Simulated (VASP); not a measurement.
# Mg9O8 (a cell with a defect) in VASP: notebook, part 2 of 2

VASP 6.6.1. Earlier steps stand in the parts before.

**4. Single point, PBE**

File INCAR:

```
SYSTEM = Mg9O8
ALGO = Normal ; EDIFF = 1E-6
ENCUT = 520 ; GGA = PE
GGA_COMPAT = .False. ; ISIF = 2
ISMEAR = 0 ; LASPH = .True.
LCHARG = .True. ; LELF = .True.
LREAL = Auto ; LVHAR = .True.
LWAVE = .False. ; NBANDS = 83
NELM = 120 ; PREC = Accurate
SIGMA = 0.05
```

File KPOINTS:

```
k-points
0
Gamma
  2 2 2
  0 0 0
```

File POSCAR:

```
Mg9O8
1.0
    0.0000000000      4.0260000000      4.0260000000
    4.0260000000      0.0000000000      4.0260000000
    4.0260000000      4.0260000000      0.0000000000
Mg O
9 8
Direct
   -0.0003569369     -0.0015885631     -0.0085304518
   -0.0073128456     -0.0085483504      0.4898759647
   -0.0352244581      0.5114526547      0.0105085996
   -0.0006161120      0.4926828761      0.4977106240
    0.5127677712     -0.0364443603      0.0104470334
    0.4938277699     -0.0018573268      0.4977378009
    0.5423947844      0.5411570878      0.0397000226
    0.5127409307      0.5114444703      0.4622703288
    0.4013622871      0.4001501645      0.8985939886
    0.2236996045      0.2225239896      0.2683709279
    0.2570629775      0.2557954135      0.7547716052
    0.2316295014      0.7592259292      0.2581300866
    0.2231698345      0.7695749679      0.7211016466
    0.7604378341      0.2303475537      0.2581430697
    0.7708013316      0.2219731435      0.7210828989
    0.7535327176      0.7523049329      0.2512963076
    0.7607061080      0.7594810168      0.7294515469
```

Potentials or basis: VASP PAW PBE potentials, release 64 (Mg_sv, O).

Launch:

```console
$ cat potpaw_PBE.64/Mg_sv/POTCAR potpaw_PBE.64/O/POTCAR > POTCAR
$ mpirun -np 1 vasp_std > vasp.out
```

OUTCAR:

```text
SYSTEM = Mg9O8
   EDIFF = 1E-6
   ENCUT = 520
   GGA = PE
   ISIF = 2
   ISMEAR = 0
   LASPH = .True.
   LREAL = Auto
   NELM = 120
   PREC = Accurate

 ion  position               nearest neighbor table
   1  1.000  0.998  0.991-  16 1.98  14 2.01  12 2.01  13 2.02  15 2.02  11 2.08
   2  0.993  0.991  0.490-  13 1.86  15 1.86  10 1.86  12 1.87  17 1.87  14 1.87
   3  0.965  0.511  0.011-  16 1.95  17 1.97  14 1.97   9 2.06  11 2.07  13 2.09  10 2.09   7 2.25

   4  0.999  0.493  0.498-  16 1.98  17 2.01  12 2.01  15 2.02  10 2.02  11 2.08
   5  0.513  0.964  0.010-  16 1.95  17 1.97  12 1.97   9 2.06  11 2.07  15 2.09  10 2.09   7 2.25

   6  0.494  0.998  0.498-  16 1.98  17 2.01  14 2.01  13 2.02  10 2.02  11 2.08
   7  0.542  0.541  0.040-  17 1.83  12 1.83  14 1.83   9 1.97   8 2.25   3 2.25   5 2.25
   8  0.513  0.511  0.462-  16 1.95  14 1.97  12 1.97   9 2.06  11 2.07  15 2.09  13 2.09   7 2.25

   9  0.401  0.400  0.899-  13 1.80  15 1.80  10 1.80   7 1.97  11 2.01   8 2.06   3 2.06   5 2.06

  10  0.224  0.223  0.268-   9 1.80   2 1.86   6 2.02   4 2.02   3 2.09   5 2.09
  11  0.257  0.256  0.755-   9 2.01   8 2.07   5 2.07   3 2.07   6 2.08   4 2.08   1 2.08
  12  0.232  0.759  0.258-   7 1.83   2 1.87   8 1.97   5 1.97   1 2.01   4 2.01
  13  0.223  0.770  0.721-   9 1.80   2 1.86   1 2.02   6 2.02   3 2.09   8 2.09
  14  0.760  0.230  0.258-   7 1.83   2 1.87   8 1.97   3 1.97   1 2.01   6 2.01
  15  0.771  0.222  0.721-   9 1.80   2 1.86   1 2.02   4 2.02   5 2.09   8 2.09
  16  0.754  0.752  0.251-   5 1.95   3 1.95   8 1.95   1 1.98   4 1.98   6 1.98
  17  0.761  0.759  0.729-   7 1.83   2 1.87   5 1.97   3 1.97   4 2.01   6 2.01

  LATTYP: Found a face centered cubic cell.
 ALAT       =     8.0520000000

  Lattice vectors:

 A1 = (   0.0000000000,   4.0260000000,   4.0260000000)
 A2 = (   4.0260000000,   0.0000000000,   4.0260000000)
 A3 = (   4.0260000000,   4.0260000000,   0.0000000000)

Analysis of symmetry for initial positions (statically):
=====================================================================
 Subroutine PRICEL returns:
 Original cell was already a primitive cell.

 Routine SETGRP: Setting up the symmetry group for a
 face centered cubic supercell.

 Subroutine GETGRP returns: Found  1 space group operations
 (whereof  1 operations were pure point group operations)
 out of a pool of 48 trial point group operations.

The static configuration has the point symmetry C_1 .

Analysis of symmetry for dynamics (positions and initial velocities):
=====================================================================
 Subroutine PRICEL returns:
 Original cell was already a primitive cell.

 Routine SETGRP: Setting up the symmetry group for a
 face centered cubic supercell.

 Subroutine GETGRP returns: Found  1 space group operations
 (whereof  1 operations were pure point group operations)
 out of a pool of 48 trial point group operations.

The dynamic configuration has the point symmetry C_1 .

 Subroutine INISYM returns: Found  1 space group operations
 (whereof  1 operations are pure point group operations),
 and found     1 'primitive' translations

----------------------------------------------------------------------------------------

                                     Primitive cell

  volume of cell :     130.5123

  direct lattice vectors                    reciprocal lattice vectors
[... 82 lines left out ...]
   k-points           NKPTS =      8   k-points in BZ     NKDIM =      8   number of bands    NBANDS=     83
   number of dos      NEDOS =    301   number of ions     NIONS =     17
   total plane-waves  NPLWV =  74088
   dimension x,y,z NGX =    42 NGY =   42 NGZ =   42
   dimension x,y,z NGXF=    84 NGYF=   84 NGZF=   84
   ions per type =               9   8
   NGX,Y,Z   is equivalent  to a cutoff of  12.26, 12.26, 12.26 a.u.
   NGXF,Y,Z  is equivalent  to a cutoff of  24.53, 24.53, 24.53 a.u.
 SYSTEM =  Mg9O8
   PREC   = accura    normal or accurate (medium, high low for compatibility)
   ISTART =      0    job   : 0-new  1-cont  2-samecut
   ICHARG =      2    charge: 1-file 2-atom 10-const
   ISPIN  =      1    spin polarized calculation?
   LNONCOLLINEAR =      F non collinear calculations
   LSORBIT =      F    spin-orbit coupling
   LASPH  =      T    aspherical Exc in radial PAW
   ENCUT  =  520.0 eV  38.22 Ry    6.18 a.u.  10.59 10.59 10.59*2*pi/ulx,y,z
   NELM   =    120;   NELMIN=  2; NELMDL= -5     # of ELM steps
   EDIFF  = 0.1E-05   stopping-criterion for ELM
   LREAL  =      T    real-space projection
   EDIFFG = 0.1E-04   stopping-criterion for IOM
   NSW    =      0    number of steps for IOM
   IBRION =     -1    ionic relax: 0-MD 1-quasi-New 2-CG
   NFREE  =      0    steps in history (QN), initial steepest desc. (CG)
   ISIF   =      2    stress and relaxation
   ISYM   =      2    0-nonsym 1-usesym 2-fastsym
   POTIM  = 0.5000    time-step for ionic-motion
   TEBEG  =    0.0;   TEEND  =   0.0 temperature during run
   PSTRESS=    0.0 pullay stress
   NELECT =     138.0000    total number of electrons
   NUPDOWN=      -1.0000    fix difference up-down
   EMIN   =  10.00;   EMAX   =-10.00  energy-range for DOS
   EFERMI =   0.00;   METHOD = LEGACY
   ISMEAR =     0;   SIGMA  =   0.05  broadening in eV -4-tet -1-fermi 0-gaus
   EFERMI_NEDOS =   21; number of points for ismear=-14 and -15
   IALGO  =     38    algorithm
   IMIX   =      4    mixing-type and parameters
     AMIX     =   0.40;   BMIX     =  1.00
     AMIX_MAG =   1.60;   BMIX_MAG =  1.00
  volume/ion in A,a.u.               =       7.68        51.81
  Fermi-wavevector in a.u.,A,eV,Ry     =   1.667826  3.151734 37.846561  2.781644
  Thomas-Fermi vector in A             =   2.753780
   LORBIT       =      0    0 simple, 1 ext, 2 COOP (PROOUT), +10 PAW based schemes
   GGA     = PE    functional components
   LHFCALC =     F    Hartree Fock is set to
   AEXX    =    0.0000 exact exchange contribution
   IVDW    =     0    specifies the selected vdW correction
   LEPSILON=     F    determine dielectric tensor
   LRPA    =     F    only Hartree local field effects (RPA)
 non-spin polarized calculation
 Gauss-broadening in eV      SIGMA  =   0.05
  energy-cutoff  :      520.00
  volume of cell :      130.51
 maximum number of plane-waves:      3527
   NGX = 21   NGY = 21   NGZ = 21

 number of electron     138.0000090 magnetization

 Free energy of the ion-electron system (eV)
  ---------------------------------------------------
  ext. energy  EPLUGINS =         0.00000000
  ---------------------------------------------------
  free energy    TOTEN  =       -74.00497324 eV

  energy without entropy =      -73.99533208  energy(sigma->0) =      -74.00015266

 E-fermi :  11.8371     XC(G=0): -12.5001

 val. band max:       11.8220257109   @ k =   0.5000   0.0000   0.5000
 cond. band min:      12.1105272441   @ k =   0.0000   0.0000   0.5000
 fundamental gap:      0.2885015332
 Fermi energy:        11.8370726212

 k-point     1 :       0.0000    0.0000    0.0000
  band No.  band energies     occupation
      1     -68.1779      2.00000
      2     -68.1136      2.00000
      3     -68.1119      2.00000
      4     -67.9501      2.00000
      5     -67.1840      2.00000
      6     -67.1762      2.00000
[... 661 lines left out ...]
     80      16.9810      0.00000
     81      17.1540      0.00000
 [bands above 81 left out]

------------------------ aborting loop because EDIFF is reached ----------------------------------------

  FORCE on cell =-STRESS in cart. coord.  units (eV):
  Direction    XX          YY          ZZ          XY          YZ          ZX
  --------------------------------------------------------------------------------------
  -------------------------------------------------------------------------------------
  Total       69.4230459     69.4227015     69.3143388      3.6713735      3.6699554      3.6654151
  in kB      852.2420120    852.2377836    850.9075167     45.0700293     45.0526210     44.9968834
  external PRESSURE =     851.7957708 kB  Pullay stress =       0.0000000 kB

 VOLUME and BASIS-vectors are now :
 -----------------------------------------------------------------------------
  energy-cutoff  :      520.00
  volume of cell :      130.51
      direct lattice vectors                 reciprocal lattice vectors
     0.000000000  4.026000000  4.026000000    -0.124192747  0.124192747  0.124192747
     4.026000000  0.000000000  4.026000000     0.124192747 -0.124192747  0.124192747
     4.026000000  4.026000000  0.000000000     0.124192747  0.124192747 -0.124192747

 POSITION                                       TOTAL-FORCE (eV/Angst)
 -----------------------------------------------------------------------------------
      8.01126      8.01622      8.04417        -0.006326     -0.005667      0.019406
      5.96382      5.96880      7.98814        -0.000043      0.000673      0.001744
      2.10142      3.92649      5.94329        -0.015598      0.017606      0.019277
      3.98732      6.02730      6.00706        -0.008078      0.017577     -0.005043
      3.92133      2.10646      5.94368         0.020526     -0.017510      0.015860
      6.02241      3.99204      6.00667         0.015045     -0.005145     -0.001081
[... 9 lines left out ...]
      4.04050      4.04544      6.06250        -0.007855     -0.008697     -0.009376
      5.99444      5.99937      6.12027        -0.009990     -0.006341      0.021032
 -----------------------------------------------------------------------------------
    total drift:                                0.011519      0.001372     -0.007279

  FREE ENERGIE OF THE ION-ELECTRON SYSTEM (eV)
  ---------------------------------------------------
  free  energy   TOTEN  =       -74.0049732383 eV

  energy  without entropy=      -73.9953320844  energy(sigma->0) =      -74.00015266
```

Wall time 2.6 min (1 thread of AMD EPYC 7R13 (Zen 3), shared host); peak memory 0.24 GiB.

What came out:

| Property | Result |
| --- | --- |
| Free energy | -74.0050 eV |
| Largest force | 0.043 eV/Å |
| Band gap on the k mesh | zero (band 69 reaches 11.82 eV, above the bottom of band 70 at 11.65 eV) |

Forces on the atoms (eV/Å):
```
Mg  -0.006 -0.006  0.019
Mg   0.000  0.001  0.002
Mg  -0.016  0.018  0.019
Mg  -0.008  0.018 -0.005
Mg   0.021 -0.018  0.016
Mg   0.015 -0.005 -0.001
Mg   0.006  0.007  0.004
Mg   0.024  0.019 -0.021
Mg  -0.026 -0.026 -0.020
O    0.008  0.010 -0.024
O   -0.003 -0.007 -0.008
O    0.016  0.001 -0.004
O    0.008 -0.022  0.006
O    0.000  0.019 -0.002
O   -0.021  0.008  0.007
O   -0.008 -0.009 -0.009
O   -0.010 -0.006  0.021
```

Levels at points of the mesh, in eV from the Fermi level:
```tsv
k point	band 66	band 67	band 68	band 69	band 70	band 71	band 72	band 73
(0.00, 0.00, 0.00)	-7.52	-7.52	-7.31	-1.99	-0.19	0.68	0.68	0.75
(0.50, 0.00, 0.00)	-7.76	-7.69	-7.58	-0.47	0.28	1.00	1.94	1.95
(0.00, 0.50, 0.00)	-7.76	-7.69	-7.58	-0.47	0.28	1.00	1.94	1.95
(0.00, 0.00, 0.50)	-7.76	-7.69	-7.58	-0.47	0.27	1.01	1.94	1.95
(0.50, 0.50, 0.50)	-8.15	-7.76	-7.75	-0.23	0.39	1.66	1.76	1.76
(0.50, 0.50, 0.00)	-7.97	-7.95	-7.89	-0.02	1.01	1.66	2.12	2.43
(0.00, 0.50, 0.50)	-7.97	-7.95	-7.89	-0.02	1.01	1.66	2.12	2.44
(0.50, 0.00, 0.50)	-7.97	-7.95	-7.89	-0.02	1.01	1.67	2.12	2.44
```

Caveat: the k points lie up to 0.68 Å⁻¹ apart; the cutoff is under 1.25 times the usual one of these potentials, so pressure, stress and relaxed cells hold a basis-set (Pulay) error.

**5. Single point, PBE**

File INCAR:

```
SYSTEM = Mg9O8
PREC = Accurate
ENCUT = 520
EDIFF = 1E-6
ISMEAR = 0
SIGMA = 0.05
LREAL = Auto
LASPH = .True.
NELM = 120
ALGO = Normal
ISIF = 2
LWAVE = .False.
LCHARG = .False.
GGA = PE
NBANDS = 83
GGA_COMPAT = .False.
```

File KPOINTS:

```
Automatic mesh
0
Gamma
  2 2 2
  0 0 0
```

File POSCAR:

```
Mg9O8
1.0
    0.0000000000      4.0260000000      4.0260000000
    4.0260000000      0.0000000000      4.0260000000
    4.0260000000      4.0260000000      0.0000000000
Mg O
9 8
Direct
   -0.0108649974      0.0073412157      0.0013844046
    0.1235987048     -0.0417019497      0.4596780793
   -0.0108350809      0.5021873856      0.0013259227
   -0.0112334448      0.5015457507      0.5082076817
    0.4856475868     -0.0112839458      0.0368822644
    0.4862199236     -0.0113849526      0.4893133085
    0.4735238638      0.5081199704      0.0100934750
    0.4862419245      0.5357563777      0.4893003720
    0.7005857526      0.0990561313      0.6011297746
    0.2483426556      0.2696085968      0.2413949130
    0.2672808410      0.2439519472      0.7447175902
    0.2484399166      0.7405551917      0.2413565963
    0.2496863402      0.7400854957      0.7700645815
    0.7145598838      0.2771637178      0.2313347729
    0.7127109540      0.2786706125      0.7782780543
    0.7558885487      0.7478442183      0.2484112888
    0.7126060071      0.7302174469      0.7784983602
```

Launch:

```console
$ cat potpaw_PBE.64/Mg_sv/POTCAR potpaw_PBE.64/O/POTCAR > POTCAR
$ mpirun -np 1 vasp_std > vasp.out
```

It took 3.3 min on 1 thread of Intel Xeon Platinum 8259CL at 2.50GHz (Skylake/Cascade Lake), shared host; peak memory 0.27 GiB.

It converged, with:

- Free energy: -74.0049 eV
- Largest force: 0.038 eV/Å
- Band gap on the k mesh: zero (band 69 reaches 11.81 eV, above the bottom of band 70 at 11.66 eV)

Forces in eV/Å, atoms in the order of the input:
```
Mg   0.000  0.001  0.000
Mg  -0.002  0.004  0.003
Mg   0.000 -0.001 -0.002
Mg   0.003  0.003 -0.001
Mg  -0.012  0.000  0.010
Mg   0.002  0.013  0.010
Mg   0.005 -0.008 -0.004
Mg  -0.010  0.013  0.001
Mg   0.022 -0.021 -0.024
O   -0.006 -0.005 -0.006
O    0.012 -0.016 -0.011
O    0.004 -0.008  0.007
O    0.009  0.003 -0.006
O   -0.015 -0.014  0.008
O    0.000  0.020  0.002
O   -0.009  0.002  0.010
O   -0.003  0.014  0.003
```

Levels at points of the mesh, in eV from the Fermi level:
```
           k point  band 67  band 68  band 69  band 70  band 71  band 72
(0.00, 0.00, 0.00)    -7.50    -7.29    -1.98    -0.17     0.68     0.69
(0.50, 0.00, 0.00)    -7.74    -7.74    -0.22     0.41     1.69     1.76
(0.00, 0.50, 0.00)    -7.68    -7.56    -0.47     0.30     1.01     1.95
(0.00, 0.00, 0.50)    -7.67    -7.56    -0.47     0.28     1.03     1.94
(0.50, 0.50, 0.50)    -7.68    -7.56    -0.47     0.30     1.01     1.95
(0.50, 0.50, 0.00)    -7.93    -7.87    -0.01     1.03     1.67     2.12
(0.00, 0.50, 0.50)    -7.94    -7.87    -0.01     1.03     1.67     2.12
(0.50, 0.00, 0.50)    -7.93    -7.88    -0.02     1.04     1.67     2.12
```

Caveat: the k points lie up to 0.68 Å⁻¹ apart; the cutoff is under 1.25 times the usual one of these potentials, so pressure, stress and relaxed cells hold a basis-set (Pulay) error.

The «fundamental gap» in VASP's log is the distance between the sampled levels on either side of the Fermi energy, which even a metal has on a finite mesh.

Checking the settings:

A setting needs another look in the VASP runs behind these results. With these potentials the plane-wave cutoff is too low for an accurate stress. An incomplete basis shows most in the stress, where it acts as a false pressure (Pulay stress), and so also in a relaxed cell. The usual choice for stresses is about 1.3 times the largest ENMAX.

The runs in the next table were repeated with the change shown and all else as before.

| run | change | quantity | first run | second run |
| --- | --- | --- | --- | --- |
| step 4: Mg9O8, PBE, 2×2×2 mesh, Mg_sv, LELF .TRUE., LVHAR .TRUE. | ENCUT 520 → 650 | largest force on an atom, counting any that are held fixed (eV/Å) | 0.043 | 0.044 |
| step 5: Mg9O8, PBE, 2×2×2 mesh, Mg_sv | ENCUT 520 → 650 | largest force on an atom, counting any that are held fixed (eV/Å) | 0.038 | 0.038 |

The values in the table hardly move, which could only be known by checking.

All runs used VASP 6.6.1, the later ones in a build with local bug fixes that don't change this comparison. The second runs took 162 s to 164 s each on one core of an Intel Xeon, on a shared host.
